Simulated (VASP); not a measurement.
# Band gap of Cs2InAgCl6 at several levels of theory, part 2 of 3

How does the band gap of Cs2InAgCl6 depend on the functional? The starting structure is a measured crystal structure from the Crystallography Open Database. The atoms were first relaxed with LDA in that cell, in a run that isn't shown, and the relaxed structure is the one below. Meshes and data sets differ where the inputs say so.

VASP 6.6.1.

Results so far: LDA 0.719 eV; PBE 0.947 eV; r2SCAN 1.456 eV.

## (5) Bands with TB-mBJ

Level of this step: TB-mBJ; plane waves and PAW (Cs_sv, In_d, Ag, Cl) (VASP).

TB-mBJ is a local potential fitted to gaps: it costs far less than a hybrid but gives no energy. Its energies, forces and stress mean nothing.

INCAR reads:

```
SYSTEM = Cs2InAgCl6
PREC = Accurate
ENCUT = 350
EDIFF = 1E-06
NELM = 150
ISMEAR = 0
SIGMA = 0.03
LREAL = .FALSE.
ALGO = Normal
METAGGA = MBJ
LASPH = .TRUE.
NBANDS = 66
LORBIT = 11
LWAVE = .FALSE.
LCHARG = .FALSE.
KPAR = 8
NCORE = 2
```

POSCAR reads:

```
Cs2InAgCl6
1.0
    0.0000000000      5.2345000000      5.2345000000
    5.2345000000      0.0000000000      5.2345000000
    5.2345000000      5.2345000000      0.0000000000
Cs In Ag Cl
2 1 1 6
Direct
    0.7500000000      0.7500000000      0.7500000000
    0.2500000000      0.2500000000      0.2500000000
    0.0000000000      0.0000000000      0.0000000000
    0.5000000000      0.5000000000      0.5000000000
    0.7569838055      0.7569838055      0.2430161945
    0.2430161945      0.2430161945      0.7569838055
    0.7569838055      0.2430161945      0.7569838055
    0.2430161945      0.7569838055      0.7569838055
    0.2430161945      0.7569838055      0.2430161945
    0.7569838055      0.2430161945      0.2430161945
```

KPOINTS reads:

```
Automatic mesh
0
Gamma
4 4 4
0 0 0
```

KPOINTS_OPT reads:

```
Line mode
8
Line-mode
Reciprocal
  0.00000000   0.00000000   0.00000000 GAMMA
  0.50000000   0.00000000   0.50000000 X

  0.50000000   0.00000000   0.50000000 X
  0.50000000   0.25000000   0.75000000 W

  0.50000000   0.25000000   0.75000000 W
  0.37500000   0.37500000   0.75000000 K

  0.37500000   0.37500000   0.75000000 K
  0.00000000   0.00000000   0.00000000 GAMMA

  0.00000000   0.00000000   0.00000000 GAMMA
  0.50000000   0.50000000   0.50000000 L

  0.50000000   0.50000000   0.50000000 L
  0.62500000   0.25000000   0.62500000 U

  0.62500000   0.25000000   0.62500000 U
  0.50000000   0.25000000   0.75000000 W

  0.50000000   0.25000000   0.75000000 W
  0.50000000   0.50000000   0.50000000 L

  0.50000000   0.50000000   0.50000000 L
  0.37500000   0.37500000   0.75000000 K

  0.62500000   0.25000000   0.62500000 U
  0.50000000   0.00000000   0.50000000 X
```

PAW data sets: Cs_sv, In_d, Ag and Cl (PBE family, release 64).

On the command line:

```bash
$ mpirun -np 16 vasp_std
```

The log of the run:

```text
[banner, memory and clock lines left out]
running   16 mpi-ranks, on    1 nodes
[...]
[... a notice as in an earlier step ...]

 LDA part: xc-table for (None), standard interpolation
 POSCAR, INCAR and KPOINTS ok, starting setup
[...]
entering main loop
       N       E                     dE             d eps       ncg     rms          rms(c)
DAV:   1     0.212886928093E+04    0.21289E+04   -0.28282E+04  1056   0.868E+02
DAV:   2     0.157150861060E+04   -0.55736E+03   -0.52055E+03  1234   0.233E+02
DAV:   3     0.149976943681E+04   -0.71739E+02   -0.70646E+02  1292   0.988E+01
DAV:   4     0.149723286602E+04   -0.25366E+01   -0.25243E+01  1280   0.207E+01
[...]
DAV:   8     0.149686026359E+04    0.71047E+00   -0.71005E-01  1226   0.405E+00    0.324E+01
DAV:   9     0.149822750675E+04    0.13672E+01   -0.59457E-01  1320   0.502E+00    0.353E+01
DAV:  10     0.150202837687E+04    0.38009E+01   -0.23099E+00  1368   0.121E+01    0.481E+01
[... 130 further cycles ...]
[...]
|     density mixing parameters otherwise.                                    |
|                                                                             |

   1 F= 0.22304552E+04 E0= 0.22304580E+04  d E =-.578484E-02
 Start KPOINTS_OPT (optional k-point list driver)
k-point batch [1-8\80]
       N       E                     dE             ncg
DAV:   1    -0.239751979386E+05   -0.29960E+05     2112
DAV:   2    -0.510977875924E+05   -0.27123E+05     1956
DAV:   3    -0.541966130851E+05   -0.30988E+04     1984
DAV:   4    -0.547231410471E+05   -0.52653E+03     2104
[...]
DAV:  36    -0.548313754452E+05   -0.19255E-05     1152
DAV:  37    -0.548313754464E+05   -0.12529E-05     1152
DAV:  38    -0.548313754472E+05   -0.80928E-06     1152
[...]
k-point batch [73-80\80]
       N       E                     dE             ncg
DAV:   1    -0.243919781885E+05   -0.35424E+05     2112
DAV:   2    -0.511847434580E+05   -0.26793E+05     1968
DAV:   3    -0.541954159348E+05   -0.30107E+04     1984
DAV:   4    -0.546994330356E+05   -0.50402E+03     2104
[...]
DAV:  36    -0.548072278885E+05   -0.23337E-05     1152
DAV:  37    -0.548072278900E+05   -0.15093E-05     1152
DAV:  38    -0.548072278910E+05   -0.97984E-06     1152
```

Run time: 7.4 min. Hardware: 16 MPI ranks of AMD EPYC 7R43, shared host; peak memory 5.4 GiB.

OUTCAR, selected parts (step 5):

```text
  Total     1323.1839238   1323.1839238   1323.1839238      0.0000000      0.0000000     -0.0000000
  in kB     7390.5232917   7390.5232917   7390.5232917      0.0000000      0.0000000     -0.0000000
  external PRESSURE =    7390.5232917 kB  Pullay stress =       0.0000000 kB

 POSITION                                       TOTAL-FORCE (eV/Angst)
 -----------------------------------------------------------------------------------
      7.85175      7.85175      7.85175         0.000000     -0.000000     -0.000000
      2.61725      2.61725      2.61725         0.000000      0.000000      0.000000
      0.00000      0.00000      0.00000         0.000000     -0.000000     -0.000000
      5.23450      5.23450      5.23450         0.000000     -0.000000      0.000000
      5.23450      5.23450      7.92486         0.000000      0.000000    -36.224186
      5.23450      5.23450      2.54414         0.000000      0.000000     36.224186
      5.23450      7.92486      5.23450         0.000000    -36.224186      0.000000
      7.92486      5.23450      5.23450       -36.224186      0.000000      0.000000
      5.23450      2.54414      5.23450         0.000000     36.224186      0.000000
      2.54414      5.23450      5.23450        36.224186      0.000000      0.000000
 -----------------------------------------------------------------------------------
    total drift:                               -0.000000     -0.000000      0.000000

  FREE ENERGIE OF THE ION-ELECTRON SYSTEM (eV)
  ---------------------------------------------------
  free  energy   TOTEN  =      2230.4551575463 eV

  energy  without entropy=     2230.4609423833  energy(sigma->0) =     2230.45804996

[... 2 parts as in an earlier step ...]

[... 1 further part left out ...]
[key lines of the parts left out:]
E-fermi :  34.9879
```

The log as kept lacks single lines of electronic cycles.

The electronic loop didn't reach EDIFF within its 150 cycles (NELM).

## (6) Bands with LDA+U (Ag d 5 eV)

The U is chosen by hand, not computed for this crystal, and pushes the named shell towards whole occupations.

INCAR reads:

```
SYSTEM = Cs2InAgCl6
PREC = Accurate
ENCUT = 350
EDIFF = 1E-06
NELM = 100
ISMEAR = 0
SIGMA = 0.03
LREAL = .FALSE.
ALGO = Normal
GGA = CA
NBANDS = 66
LDAU = .TRUE.
LDAUTYPE = 2
LDAUL = -1 -1 2 -1
LDAUU = 0 0 5 0
LDAUJ = 0 0 0 0
LDAUPRINT = 1
LASPH = .TRUE.
LMAXMIX = 4
LORBIT = 11
LWAVE = .FALSE.
LCHARG = .FALSE.
KPAR = 8
NCORE = 2
```

POSCAR is that of step 5.

KPOINTS is that of step 5.

KPOINTS_OPT is that of step 5.

Potentials, in the order of the species: Cs_sv, In_d, Ag and Cl (LDA family, release 64).

On the command line:

```bash
$ mpirun -np 16 vasp_std
```

The log of the run:

```text
[... set-up lines as in an earlier step ...]
 entering main loop
       N       E                     dE             d eps       ncg     rms          rms(c)
DAV:   1     0.581378158478E+03    0.58138E+03   -0.28482E+04  1064   0.872E+02
DAV:   2     0.352225367208E+02   -0.54616E+03   -0.51104E+03  1210   0.232E+02
DAV:   3    -0.338830108928E+02   -0.69106E+02   -0.68106E+02  1274   0.975E+01
DAV:   4    -0.365389989893E+02   -0.26560E+01   -0.26428E+01  1336   0.212E+01
[...]
DAV:  11    -0.353252311411E+02   -0.21747E-04   -0.11048E-04  1520   0.745E-02    0.207E-02
DAV:  12    -0.353252288738E+02    0.22673E-05   -0.20023E-05  1552   0.414E-02    0.131E-02
DAV:  13    -0.353252291943E+02   -0.32047E-06   -0.33238E-06  1264   0.119E-02
   1 F= -.35325229E+02 E0= -.35325229E+02  d E =-.701262E-14
 Start KPOINTS_OPT (optional k-point list driver)
k-point batch [1-8\80]
       N       E                     dE             ncg
DAV:   1     0.110095730633E+04   -0.48839E+04     1056
DAV:   2    -0.322703942406E+04   -0.43280E+04     1224
DAV:   3    -0.378681738470E+04   -0.55978E+03     1260
DAV:   4    -0.380925264985E+04   -0.22435E+02     1312
DAV:   5    -0.381017837525E+04   -0.92573E+00     1542
DAV:   6    -0.381019829285E+04   -0.19918E-01     1416
DAV:   7    -0.381019896883E+04   -0.67598E-03     1568
DAV:   8    -0.381019897520E+04   -0.63740E-05     1392
DAV:   9    -0.381019897530E+04   -0.10085E-06      912
[...]
k-point batch [73-80\80]
       N       E                     dE             ncg
DAV:   1     0.101078083436E+04   -0.10021E+05     1056
DAV:   2    -0.328156303518E+04   -0.42923E+04     1232
DAV:   3    -0.381536374959E+04   -0.53380E+03     1274
DAV:   4    -0.383606816168E+04   -0.20704E+02     1328
DAV:   5    -0.383689907447E+04   -0.83091E+00     1552
DAV:   6    -0.383691550259E+04   -0.16428E-01     1416
DAV:   7    -0.383691618283E+04   -0.68024E-03     1648
DAV:   8    -0.383691618797E+04   -0.51420E-05     1304
DAV:   9    -0.383691618807E+04   -0.10179E-06      992
```

Wall time 57 s (16 MPI ranks); peak memory 4 GiB.

Parts of OUTCAR (step 6):

```text
  Total       -5.1197983     -5.1197983     -5.1197983     -0.0000000      0.0000000      0.0000000
  in kB      -28.5961674    -28.5961674    -28.5961674     -0.0000000      0.0000000      0.0000000
  external PRESSURE =     -28.5961674 kB  Pullay stress =       0.0000000 kB

 POSITION                                       TOTAL-FORCE (eV/Angst)
 -----------------------------------------------------------------------------------
      7.85175      7.85175      7.85175         0.000000      0.000000      0.000000
      2.61725      2.61725      2.61725         0.000000      0.000000      0.000000
      0.00000      0.00000      0.00000         0.000000      0.000000      0.000000
      5.23450      5.23450      5.23450         0.000000      0.000000      0.000000
      5.23450      5.23450      7.92486         0.000000      0.000000      0.039151
      5.23450      5.23450      2.54414         0.000000      0.000000     -0.039151
      5.23450      7.92486      5.23450         0.000000      0.039151      0.000000
      7.92486      5.23450      5.23450         0.039151      0.000000      0.000000
      5.23450      2.54414      5.23450         0.000000     -0.039151      0.000000
      2.54414      5.23450      5.23450        -0.039151      0.000000      0.000000
 -----------------------------------------------------------------------------------
    total drift:                               -0.000000     -0.000000     -0.000000

  FREE ENERGIE OF THE ION-ELECTRON SYSTEM (eV)
  ---------------------------------------------------
  free  energy   TOTEN  =       -35.3252291943 eV

  energy  without entropy=      -35.3252291943  energy(sigma->0) =      -35.32522919

[... 2 parts as in an earlier step ...]

[... 1 further part left out ...]
[key lines of the parts left out:]
E-fermi :   0.7855
```

LDA+U (Ag d 5 eV) gives a direct gap of 1.358 eV. The least gap is +0.639 eV from that of LDA.

## (7) Bands with r2SCAN+U (Ag d 2.5 eV)

Changes to INCAR since step 6:

```diff
@@ -9,3 +9,4 @@
 ALGO = Normal
-GGA = CA
+METAGGA = R2SCAN
+LASPH = .TRUE.
 NBANDS = 66
@@ -14,6 +15,5 @@
 LDAUL = -1 -1 2 -1
-LDAUU = 0 0 5 0
+LDAUU = 0 0 2.5 0
 LDAUJ = 0 0 0 0
 LDAUPRINT = 1
-LASPH = .TRUE.
 LMAXMIX = 4
```

POSCAR is that of step 6.

KPOINTS is that of step 6.

KPOINTS_OPT is that of step 6.

The projector-augmented-wave data sets are Cs_sv, In_d, Ag and Cl (PBE family, release 64).

On the command line:

```bash
$ mpirun -np 16 vasp_std
```

The log of the run:

```text
[... set-up lines as in an earlier step ...]
 entering main loop
       N       E                     dE             d eps       ncg     rms          rms(c)
DAV:   1     0.468357019387E+03    0.46836E+03   -0.28940E+04  1064   0.889E+02
DAV:   2    -0.932944837462E+02   -0.56165E+03   -0.52550E+03  1218   0.237E+02
DAV:   3    -0.164462304362E+03   -0.71168E+02   -0.70152E+02  1274   0.100E+02
DAV:   4    -0.167117318776E+03   -0.26550E+01   -0.26418E+01  1320   0.214E+01
[...]
DAV:  13    -0.146214933727E+03   -0.22304E-04   -0.19464E-05  1232   0.245E-02    0.182E-02
DAV:  14    -0.146214935333E+03   -0.16059E-05   -0.37087E-06  1286   0.134E-02    0.104E-02
DAV:  15    -0.146214935915E+03   -0.58192E-06   -0.36147E-06  1064   0.111E-02
   1 F= -.14621494E+03 E0= -.14621494E+03  d E =-.130657E-16
 Start KPOINTS_OPT (optional k-point list driver)
k-point batch [1-8\80]
       N       E                     dE             ncg
DAV:   1     0.118373401944E+04   -0.48011E+04     1056
DAV:   2    -0.337887261668E+04   -0.45626E+04     1232
DAV:   3    -0.395141517085E+04   -0.57254E+03     1258
DAV:   4    -0.397289050262E+04   -0.21475E+02     1272
DAV:   5    -0.397385086013E+04   -0.96036E+00     1598
DAV:   6    -0.397386490929E+04   -0.14049E-01     1344
DAV:   7    -0.397386549729E+04   -0.58799E-03     1656
DAV:   8    -0.397386550486E+04   -0.75685E-05     1336
DAV:   9    -0.397386550500E+04   -0.14301E-06      928
[...]
k-point batch [73-80\80]
       N       E                     dE             ncg
DAV:   1     0.109040915439E+04   -0.99416E+04     1056
DAV:   2    -0.342465104004E+04   -0.45151E+04     1224
DAV:   3    -0.397669847676E+04   -0.55205E+03     1274
DAV:   4    -0.399691040461E+04   -0.20212E+02     1344
DAV:   5    -0.399775207283E+04   -0.84167E+00     1592
DAV:   6    -0.399776530661E+04   -0.13234E-01     1432
DAV:   7    -0.399776577672E+04   -0.47011E-03     1632
DAV:   8    -0.399776578482E+04   -0.81014E-05     1424
DAV:   9    -0.399776578497E+04   -0.15032E-06      992
```

Wall time 2.7 min (16 MPI ranks); peak memory 5.1 GiB.

Parts of OUTCAR (step 7):

```text
  Total        0.2014763      0.2014763      0.2014763     -0.0000000     -0.0000000      0.0000000
  in kB        1.1253273      1.1253273      1.1253273     -0.0000000     -0.0000000      0.0000000
  external PRESSURE =       1.1253273 kB  Pullay stress =       0.0000000 kB

 POSITION                                       TOTAL-FORCE (eV/Angst)
 -----------------------------------------------------------------------------------
      7.85175      7.85175      7.85175        -0.000000      0.000000      0.000000
      2.61725      2.61725      2.61725        -0.000000      0.000000     -0.000000
      0.00000      0.00000      0.00000        -0.000000      0.000000     -0.000000
      5.23450      5.23450      5.23450        -0.000000     -0.000000      0.000000
      5.23450      5.23450      7.92486        -0.000000      0.000000      0.144261
      5.23450      5.23450      2.54414        -0.000000      0.000000     -0.144261
      5.23450      7.92486      5.23450        -0.000000      0.144261      0.000000
      7.92486      5.23450      5.23450         0.144261      0.000000      0.000000
      5.23450      2.54414      5.23450        -0.000000     -0.144261      0.000000
      2.54414      5.23450      5.23450        -0.144261      0.000000      0.000000
 -----------------------------------------------------------------------------------
    total drift:                               -0.000000     -0.000000     -0.000000

  FREE ENERGIE OF THE ION-ELECTRON SYSTEM (eV)
  ---------------------------------------------------
  free  energy   TOTEN  =      -146.2149359151 eV

  energy  without entropy=     -146.2149359151  energy(sigma->0) =     -146.21493592

[... 2 parts as in an earlier step ...]

[... 1 further part left out ...]
[key lines of the parts left out:]
E-fermi :   0.9667
```

r2SCAN+U (Ag d 2.5 eV) gives a direct gap of 1.856 eV. The least gap is +1.137 eV from that of LDA.

## Mending the failed run

The band run in step 5 didn't reach self-consistency in the 150 steps that NELM allowed. Late in its longest cycle it stood at:

```text
DAV: 148    -0.713195194414E+04   -0.91451E+04   -0.48765E+04  1752   0.135E+03    0.984E+03
DAV: 149     0.254734122129E+04    0.96793E+04   -0.33957E+04  1900   0.256E+03    0.627E+03
DAV: 150     0.223045515755E+04   -0.31689E+03   -0.32385E+03  1680   0.130E+03
```

VASP says so:

```text
 -----------------------------------------------------------------------------
|                                                                             |
|           W    W    AA    RRRRR   N    N  II  N    N   GGGG   !!!           |
|           W    W   A  A   R    R  NN   N  II  NN   N  G    G  !!!           |
|           W    W  A    A  R    R  N N  N  II  N N  N  G       !!!           |
|           W WW W  AAAAAA  RRRRR   N  N N  II  N  N N  G  GGG   !            |
|           WW  WW  A    A  R   R   N   NN  II  N   NN  G    G                |
|           W    W  A    A  R    R  N    N  II  N    N   GGGG   !!!           |
|                                                                             |
|     The electronic self-consistency was not achieved in the given           |
|     number of steps (NELM). The forces and other quantities evaluated       |
|     might not be reliable so examine the results carefully. If you find     |
|     spurious results, we suggest increasing NELM, if you were close to      |
|     convergence or switching to a different ALGO or adjusting the           |
|     density mixing parameters otherwise.                                    |
|                                                                             |
 -----------------------------------------------------------------------------
```

The first run and the new tries:

| run | outcome | wall time |
| --- | --- | --- |
| first run | not converged after 150 cycles | 7.4 min |
| the same settings | not converged after 150 cycles | 7 min |
| gentler mixing of the density and more electronic steps | stopped with an error | 12 min |
| the data sets Cs_sv_GW + In_d_GW + Ag_sv_GW + Cl_GW at 520 eV and more electronic steps | converged after 40 cycles | 4.2 min |

The first run was on 16 MPI ranks of AMD EPYC 7R43 (Zen 3), shared host. The new runs used another build of VASP 6.6.1, on 16 MPI ranks of AMD EPYC (Zen 4) in a virtual machine, shared host. The input that worked differs from the first in these lines:

```diff
-ENCUT = 350
+ENCUT = 520
-NELM = 150
+NELM = 300
-NBANDS = 66
```

Started by `mpirun -np 16 vasp_std`, it ends with:

```text
DAV:  38     0.150921631662E+04   -0.12939E-03   -0.34845E-08   601   0.413E-03    0.163E-02
DAV:  39     0.150921643322E+04    0.11660E-03   -0.29783E-08   601   0.440E-03    0.783E-03
DAV:  40     0.150921643261E+04   -0.61088E-06   -0.21616E-08   594   0.316E-03
   1 F= 0.15092164E+04 E0= 0.15092164E+04  d E =-.399704E-19
```

Among its results: gap 2.349 eV. The run that converged has the data sets Cs_sv_GW, In_d_GW, Ag_sv_GW and Cl_GW in place of Cs_sv, In_d, Ag and Cl. Gentler mixing on the first data sets didn't help. The new run's energies have another zero than those of runs on the first data sets.

(Part 2 of 3 ends here.)

[Lines on the potential files, build, host, timing and source positions are cut from VASP's logs without a mark.]

[Logs are printed without paths, hosts, clocks, repeated set-up lines and the standing remarks that a program may print on its own settings, such as how far it seeks lower states.]

[Hosts, paths, dates, database ids (printed as entryN), source tags and the programs' standing remarks are cut or masked in the printed files.]
